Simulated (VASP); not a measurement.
# GaSb5 (P-6m2) in VASP: notebook

Runs on GaSb5. Level: PBE. Tasks: relaxation of cell and atoms, single point.

All numbers are computed with VASP 6.6.1; they aren't measurements. Logs are shortened: lines on timing, memory, paths and dates and some standing lists are left out, and cuts for length are marked.

## 1. The cell of the first run

It takes space group P-6m2 (No. 187, hexagonal). Conventional cell: a = 3.645 Å, b = 3.645 Å, c = 18.419 Å, α = 90.00°, β = 90.00°, γ = 120.00°. Ga (site symmetry -6m2) has 6 Ga at 3.64 Å and 6 Sb at 3.70 Å within 4.8 Å. Within 4.8 Å of Sb (site symmetry 3m) lie 9 Sb at 3.64 to 3.74 Å and 3 Ga at 3.70 Å. Within 4.8 Å of Sb (site symmetry 3m) lie 12 Sb at 3.64 to 3.74 Å. Sb (site symmetry -6m2) has 12 Sb at 3.64 to 3.73 Å within 4.8 Å.

The cell was generated, and may not be a known phase.

## 2. Relaxation of cell and atoms, PBE

Input file INCAR:

```
SYSTEM = GaSb5
  PREC = Accurate
  ENCUT = 600
  EDIFF = 1E-7
  ISMEAR = 0
  SIGMA = 0.1
  LREAL = .FALSE.
  LASPH = .TRUE.
  NELM = 100
  ALGO = Normal
  ISIF = 3
  LWAVE = .FALSE.
  LCHARG = .FALSE.
  GGA = PE
  IBRION = 2
  NSW = 90
  EDIFFG = -0.04
```

Input file KPOINTS:

```
regular mesh
0
G
  6 6 1
  0 0 0
```

Input file POSCAR:

```
GaSb5
1.0
    3.6449767500      0.0000000000      0.0000000000
   -1.8224883700      3.1566424600      0.0000000000
    0.0000000000      0.0000000000     18.4191268800
Ga Sb
1 5
Direct
    0.0000000000      0.0000000000      0.0000000000
    0.6666666700      0.3333333300      0.8349520000
    0.0000000000      0.0000000000      0.6673210300
    0.6666666700      0.3333333300      0.5000000000
    0.0000000000      0.0000000000      0.3326789700
    0.6666666700      0.3333333300      0.1650480000
```

Potentials or basis: VASP PAW PBE potentials, release 64 (Ga_d, Sb).

The run is started by

```
$ cat potpaw_PBE.64/Ga_d/POTCAR potpaw_PBE.64/Sb/POTCAR > POTCAR
$ mpirun -np 1 vasp_std > vasp.out
```

OUTCAR:

```text
SYSTEM = GaSb5
   PREC = Accurate
   ENCUT = 600
   EDIFF = 1E-7
   ISMEAR = 0
   LREAL = .FALSE.
   LASPH = .TRUE.
   NELM = 100
   ISIF = 3
   GGA = PE
   IBRION = 2
   NSW = 90
   EDIFFG = -0.04

 ion  position               nearest neighbor table
   1  0.000  0.000  0.000-
   2  0.667  0.333  0.835-   3 3.74   3 3.74   3 3.74
   3  0.000  0.000  0.667-   4 3.73   4 3.73   4 3.73   2 3.74   2 3.74   2 3.74
   4  0.667  0.333  0.500-   3 3.73   5 3.73   3 3.73   5 3.73   3 3.73   5 3.73
   5  0.000  0.000  0.333-   4 3.73   4 3.73   4 3.73   6 3.74   6 3.74   6 3.74
   6  0.667  0.333  0.165-   5 3.74   5 3.74   5 3.74

  LATTYP: Found a hexagonal cell.
 ALAT       =     3.6449767500
 C/A-ratio  =     5.0532906362

  Lattice vectors:

 A1 = (   3.6449767500,   0.0000000000,   0.0000000000)
 A2 = (  -1.8224883700,   3.1566424600,   0.0000000000)
 A3 = (   0.0000000000,   0.0000000000,  18.4191268800)

Analysis of symmetry for initial positions (statically):
=====================================================================
 Subroutine PRICEL returns:
 Original cell was already a primitive cell.

 Routine SETGRP: Setting up the symmetry group for a
 hexagonal supercell.

 Subroutine GETGRP returns: Found 12 space group operations
 (whereof 12 operations were pure point group operations)
 out of a pool of 24 trial point group operations.

The static configuration has the point symmetry D_3h.

Analysis of symmetry for dynamics (positions and initial velocities):
=====================================================================
 Subroutine PRICEL returns:
 Original cell was already a primitive cell.

 Routine SETGRP: Setting up the symmetry group for a
 hexagonal supercell.

 Subroutine GETGRP returns: Found 12 space group operations
 (whereof 12 operations were pure point group operations)
 out of a pool of 24 trial point group operations.

The dynamic configuration has the point symmetry D_3h.

 Subroutine INISYM returns: Found 12 space group operations
 (whereof 12 operations are pure point group operations),
 and found     1 'primitive' translations

----------------------------------------------------------------------------------------

                                     Primitive cell

  volume of cell :     211.9284

  direct lattice vectors                    reciprocal lattice vectors
     3.644976750  0.000000000  0.000000000     0.274350172  0.158396146  0.000000000
    -1.822488370  3.156642460  0.000000000     0.000000000  0.316792292  0.000000000
     0.000000000  0.000000000 18.419126880     0.000000000  0.000000000  0.054291390

  length of vectors
     3.644976750  3.644976746 18.419126880     0.316792292  0.316792292  0.054291390

  position of ions in fractional coordinates (direct lattice)
     0.000000000  0.000000000  0.000000000
     0.666666670  0.333333330  0.834952000
     0.000000000  0.000000000  0.667321030
     0.666666670  0.333333330  0.500000000
     0.000000000  0.000000000  0.332678970
     0.666666670  0.333333330  0.165048000

  ion indices of the primitive-cell ions
   primitive index   ion index
                 1           1
                 2           2
                 3           3
                 4           4
                 5           5
                 6           6

----------------------------------------------------------------------------------------

 KPOINTS: regular mesh

Automatic generation of k-mesh.
 Grid dimensions read from file:
 generate k-points for:    6    6    1

 Generating k-lattice:

  Cartesian coordinates                     Fractional coordinates (reciprocal lattice)
     0.045725029  0.026399358  0.000000000     0.166666667  0.000000000  0.000000000
     0.000000000  0.052798715  0.000000000     0.000000000  0.166666667  0.000000000
     0.000000000  0.000000000  0.054291390     0.000000000  0.000000000  1.000000000

  Length of vectors
     0.052798715  0.052798715  0.054291390

  Shift w.r.t. Gamma in fractional coordinates (k-lattice)
     0.000000000  0.000000000  0.000000000

 Subroutine IBZKPT returns following result:
 ===========================================

 Found      7 irreducible k-points:

 Following reciprocal coordinates:
            Coordinates               Weight
  0.000000  0.000000  0.000000      1.000000
  0.166667  0.000000  0.000000      6.000000
  0.333333  0.000000  0.000000      6.000000
  0.500000  0.000000  0.000000      3.000000
  0.166667  0.166667  0.000000      6.000000
  0.333333  0.166667  0.000000     12.000000
  0.333333  0.333333  0.000000      2.000000
   k-points           NKPTS =      7   k-points in BZ     NKDIM =      7   number of bands    NBANDS=     23
   number of dos      NEDOS =    301   number of ions     NIONS =      6
   total plane-waves  NPLWV = 135000
   dimension x,y,z NGX =    30 NGY =   30 NGZ =  150
   dimension x,y,z NGXF=    60 NGYF=   60 NGZF=  300
   ions per type =               1   5
   NGX,Y,Z   is equivalent  to a cutoff of  13.68, 13.68, 13.54 a.u.
   NGXF,Y,Z  is equivalent  to a cutoff of  27.37, 27.37, 27.08 a.u.
 SYSTEM =  GaSb5
   PREC   = accura    normal or accurate (medium, high low for compatibility)
   ISTART =      0    job   : 0-new  1-cont  2-samecut
   ICHARG =      2    charge: 1-file 2-atom 10-const
   ISPIN  =      1    spin polarized calculation?
   LNONCOLLINEAR =      F non collinear calculations
   LSORBIT =      F    spin-orbit coupling
   LASPH  =      T    aspherical Exc in radial PAW
   ENCUT  =  600.0 eV  44.10 Ry    6.64 a.u.   7.28  7.28 36.79*2*pi/ulx,y,z
   NELM   =    100;   NELMIN=  2; NELMDL= -5     # of ELM steps
   EDIFF  = 0.1E-06   stopping-criterion for ELM
   LREAL  =      F    real-space projection
   EDIFFG = -.4E-01   stopping-criterion for IOM
   NSW    =     90    number of steps for IOM
   IBRION =      2    ionic relax: 0-MD 1-quasi-New 2-CG
   NFREE  =      1    steps in history (QN), initial steepest desc. (CG)
   ISIF   =      3    stress and relaxation
   ISYM   =      2    0-nonsym 1-usesym 2-fastsym
   POTIM  = 0.5000    time-step for ionic-motion
   TEBEG  =    0.0;   TEEND  =   0.0 temperature during run
   PSTRESS=    0.0 pullay stress
   NELECT =      38.0000    total number of electrons
   NUPDOWN=      -1.0000    fix difference up-down
   EMIN   =  10.00;   EMAX   =-10.00  energy-range for DOS
   EFERMI =   0.00;   METHOD = LEGACY
   ISMEAR =     0;   SIGMA  =   0.10  broadening in eV -4-tet -1-fermi 0-gaus
   EFERMI_NEDOS =   21; number of points for ismear=-14 and -15
   IALGO  =     38    algorithm
   IMIX   =      4    mixing-type and parameters
     AMIX     =   0.40;   BMIX     =  1.00
     AMIX_MAG =   1.60;   BMIX_MAG =  1.00
  volume/ion in A,a.u.               =      35.32       238.36
  Fermi-wavevector in a.u.,A,eV,Ry     =   0.923151  1.744503 11.595002  0.852209
  Thomas-Fermi vector in A             =   2.048757
   LORBIT       =      0    0 simple, 1 ext, 2 COOP (PROOUT), +10 PAW based schemes
   GGA     = PE    functional components
   LHFCALC =     F    Hartree Fock is set to
   AEXX    =    0.0000 exact exchange contribution
   IVDW    =     0    specifies the selected vdW correction
   LEPSILON=     F    determine dielectric tensor
   LRPA    =     F    only Hartree local field effects (RPA)
 conjugate gradient relaxation of ions
 non-spin polarized calculation
 Gauss-broadening in eV      SIGMA  =   0.10
  energy-cutoff  :      600.00
  volume of cell :      211.93
 maximum number of plane-waves:      7135
 NGX is ok and might be reduce to    30
   NGX = 15   NGY = 15   NGZ = 73

--------------------------------------- Ionic step        1  -------------------------------------------

 number of electron      37.9999985 magnetization

 Free energy of the ion-electron system (eV)
  ---------------------------------------------------
  ext. energy  EPLUGINS =         0.00000000
  ---------------------------------------------------
  free energy    TOTEN  =       -20.47330361 eV

  energy without entropy =      -20.45436644  energy(sigma->0) =      -20.46383503

 E-fermi :   4.7509     XC(G=0):  -8.9439

 val. band max:        4.4530167673   @ k =   0.3333   0.3333   0.0000
 cond. band min:       4.7510014350   @ k =   0.3333   0.1667   0.0000
 fundamental gap:      0.2979846677
 Fermi energy:         4.7508523577

 k-point     1 :       0.0000    0.0000    0.0000
  band No.  band energies     occupation
      1     -10.2200      2.00000
      2     -10.2197      2.00000
      3     -10.2197      2.00000
      4     -10.1914      2.00000
      5     -10.1914      2.00000
      6      -6.3561      2.00000
[... 15 lines left out ...]
     22       7.9255      0.00000
     23       8.1982      0.00000

 k-point     2 :       0.1667    0.0000    0.0000
  band No.  band energies     occupation
      1     -10.2233      2.00000
      2     -10.2119      2.00000
      3     -10.2098      2.00000
      4     -10.1970      2.00000
      5     -10.1926      2.00000
      6      -5.9884      2.00000
[... 15 lines left out ...]
     22       6.7886      0.00000
     23       6.9306      0.00000
[... 381 lines left out ...]
 VOLUME and BASIS-vectors are now :
 -----------------------------------------------------------------------------
  energy-cutoff  :      600.00
  volume of cell :      159.20
      direct lattice vectors                 reciprocal lattice vectors
     3.315376535 -0.000000001  0.000000000     0.301624865  0.174143197  0.000000000
    -1.657688264  2.871200302 -0.000000000     0.000000000  0.348286394  0.000000000
     0.000000000 -0.000000000 16.724125611    -0.000000000  0.000000000  0.059793858

 POSITION                                       TOTAL-FORCE (eV/Angst)
 -----------------------------------------------------------------------------------
      0.00000     -0.00000      0.00000         0.000000      0.000000      0.000000
      1.65769      0.95707     13.99021         0.000000     -0.000000      0.100759
      0.00000     -0.00000     11.17702         0.000000      0.000000      0.052893
      1.65769      0.95707      8.36206        -0.000000      0.000000      0.000000
     -0.00000     -0.00000      5.54710         0.000000      0.000000     -0.052893
      1.65769      0.95707      2.73392         0.000000     -0.000000     -0.100759
 -----------------------------------------------------------------------------------
    total drift:                               -0.000008      0.000005      0.000000

  FREE ENERGIE OF THE ION-ELECTRON SYSTEM (eV)
  ---------------------------------------------------
  free  energy   TOTEN  =       -22.2894961889 eV

  energy  without entropy=      -22.2691909843  energy(sigma->0) =      -22.27934359

--------------------------------------- Ionic step        8  -------------------------------------------

 number of electron      37.9999998 magnetization

 Free energy of the ion-electron system (eV)
  ---------------------------------------------------
  ext. energy  EPLUGINS =         0.00000000
  ---------------------------------------------------
  free energy    TOTEN  =       -22.29686893 eV

  energy without entropy =      -22.27697532  energy(sigma->0) =      -22.28692213

 E-fermi :   7.7571     XC(G=0): -10.1649

 val. band max:        7.4433385540   @ k =   0.3333   0.1667   0.0000
 cond. band min:       7.7590087206   @ k =   0.3333   0.1667   0.0000
 fundamental gap:      0.3156701666
 Fermi energy:         7.7570676235

 k-point     1 :       0.0000    0.0000    0.0000
  band No.  band energies     occupation
      1      -7.0276      2.00000
      2      -6.9959      2.00000
      3      -6.9959      2.00000
      4      -6.9502      2.00000
      5      -6.9502      2.00000
      6      -5.0872      2.00000
[... 15 lines left out ...]
     22      12.5691      0.00000
     23      13.0030      0.00000

 k-point     2 :       0.1667    0.0000    0.0000
  band No.  band energies     occupation
      1      -7.0177      2.00000
      2      -6.9959      2.00000
      3      -6.9735      2.00000
      4      -6.9670      2.00000
      5      -6.9534      2.00000
      6      -4.5829      2.00000
[... 15 lines left out ...]
     22      10.6582      0.00000
     23      10.9883      0.00000
[... 133 lines left out ...]
  FORCE on cell =-STRESS in cart. coord.  units (eV):
  Direction    XX          YY          ZZ          XY          YZ          ZX
  --------------------------------------------------------------------------------------
  -------------------------------------------------------------------------------------
  Total       -0.0954350     -0.0954350      0.0899568     -0.0000000      0.0000000     -0.0000000
  in kB       -0.9622818     -0.9622818      0.9070450     -0.0000000      0.0000000     -0.0000000
  external PRESSURE =      -0.3391729 kB  Pullay stress =       0.0000000 kB

 VOLUME and BASIS-vectors are now :
 -----------------------------------------------------------------------------
  energy-cutoff  :      600.00
  volume of cell :      158.90
      direct lattice vectors                 reciprocal lattice vectors
     3.315604392 -0.000000001  0.000000000     0.301604137  0.174131229  0.000000000
    -1.657802192  2.871397631 -0.000000000     0.000000000  0.348262459  0.000000000
     0.000000000 -0.000000000 16.690134412    -0.000000000  0.000000000  0.059915635

 POSITION                                       TOTAL-FORCE (eV/Angst)
 -----------------------------------------------------------------------------------
      1.65780      2.87140      0.00000        -0.000000     -0.000000      0.000000
      1.65780      0.95713     14.00462         0.000000      0.000000      0.034893
      3.31560     -0.00000     11.17379        -0.000000     -0.000000      0.034948
      1.65780      0.95713      8.34507        -0.000000      0.000000      0.000000
      3.31560     -0.00000      5.51634        -0.000000     -0.000000     -0.034948
      1.65780      0.95713      2.68552         0.000000      0.000000     -0.034893
 -----------------------------------------------------------------------------------
    total drift:                               -0.000008      0.000005      0.000000

  FREE ENERGIE OF THE ION-ELECTRON SYSTEM (eV)
  ---------------------------------------------------
  free  energy   TOTEN  =       -22.2968689339 eV

  energy  without entropy=      -22.2769753183  energy(sigma->0) =      -22.28692213

 reached required accuracy - stopping structural energy minimisation
```

Wall time 6.7 min (1 thread of Intel Xeon Platinum 8488C (Sapphire Rapids), shared host); peak memory 0.39 GiB.

What came out:

```
Free energy                           : -22.2969 eV
Relaxed volume                        : 26.48 Å³/atom
Relaxed cell                          : a = 3.316 Å, b = 3.316 Å, c = 16.690 Å, α = 90.00°, β = 90.00°, γ = 120.00°
Space group after relaxing (to 0.1 Å) : P-6m2 (No. 187)
Energy gained by relaxing             : 303.9 meV/atom
Ionic steps                           : 8
Pressure after relaxing               : 0.0 GPa
Largest force after relaxing          : 0.035 eV/Å
```

Forces in eV/Å, atoms in the order of the input:
```
Ga   0.000  0.000  0.000
Sb   0.000  0.000  0.035
Sb   0.000  0.000  0.035
Sb   0.000  0.000  0.000
Sb   0.000  0.000 -0.035
Sb   0.000  0.000 -0.035
```

Step by step:
```
step  energy change (eV)  largest force (eV/Å)  pressure (GPa)  volume (Å³)
   1              0.0000                0.1433           -8.43       211.93
   2             -1.7951                0.1037           -0.03       159.89
   3             -1.7952                0.1025           -0.08       160.04
   4             -1.8073                0.1525            0.03       159.28
   5             -1.8078                0.1446            0.00       159.40
   6             -1.8101                0.1336            0.00       159.35
   7             -1.8162                0.1008           -0.02       159.20
   8             -1.8236                0.0349           -0.03       158.90
```

Final structure:
```yaml
crystal:
  lattice:
    - [3.31560, 0.00000, 0.00000]
    - [-1.65780, 2.87140, 0.00000]
    - [0.00000, 0.00000, 16.69013]
  atoms:
    - { symbol: Ga, position: [0.00000, 0.00000, 0.00000] }
    - { symbol: Sb, position: [0.66667, 0.33333, 0.83910] }
    - { symbol: Sb, position: [0.00000, 0.00000, 0.66948] }
    - { symbol: Sb, position: [0.66667, 0.33333, 0.50000] }
    - { symbol: Sb, position: [0.00000, 0.00000, 0.33052] }
    - { symbol: Sb, position: [0.66667, 0.33333, 0.16090] }
```

Caveat: the volume moved by over 15 % at a fixed basis, so the end points are rough; the highest band isn't always empty, so the run may have too few bands; spin-orbit coupling is left out, which moves the levels of the heavy elements.

(Part 1 of 2 ends here.)

A second look at the settings:

The output of one of the VASP runs behind these results (GaSb5, PBE, 6×6×1 mesh) holds a warning:

```
Your highest band is occupied at some k-points! Unless you are
performing a calculation for an insulator or semiconductor, without
unoccupied bands, you have included TOO FEW BANDS!! Please increase
the parameter NBANDS in file INCAR to ensure that the highest band
is unoccupied at all k-points. It is always recommended to include
a few unoccupied bands to accelerate the convergence of
molecular-dynamics runs (even for insulators or semiconductors),
since the presence of unoccupied bands improves wavefunction
prediction and helps to suppress 'band-crossings'.
```

With 23 bands the highest one wasn't always empty. A run without an empty band can't tell whether further states should be occupied, and if they should, its results are off.

The run was repeated with this line in the INCAR, all else as before:

```
NBANDS = 33
```

The warning no longer appears.

|  | first run | second run |
| --- | --- | --- |
| energy per atom, σ → 0 (eV) | -3.7145 | -3.7179 |
| relaxed volume per atom (Å³) | 26.48 | 26.41 |
| relaxed length of the first cell vector (Å) | 3.316 | 3.312 |
| relaxed length of the third cell vector (Å) | 16.690 | 16.677 |

With the change the energy per atom falls by 0.0034 eV. As far as this setting goes, the second run's values are the better ones. But the second run ends far from its input cell, whose plane waves it kept, so it should be relaxed again from there. The other settings and the input cell are as before, and weren't tested.

Both runs used VASP 6.6.1, the later one in a build with local bug fixes that don't change this comparison. The second took 7.2 min on one core of an Intel Xeon 6975P-C, on a shared host.
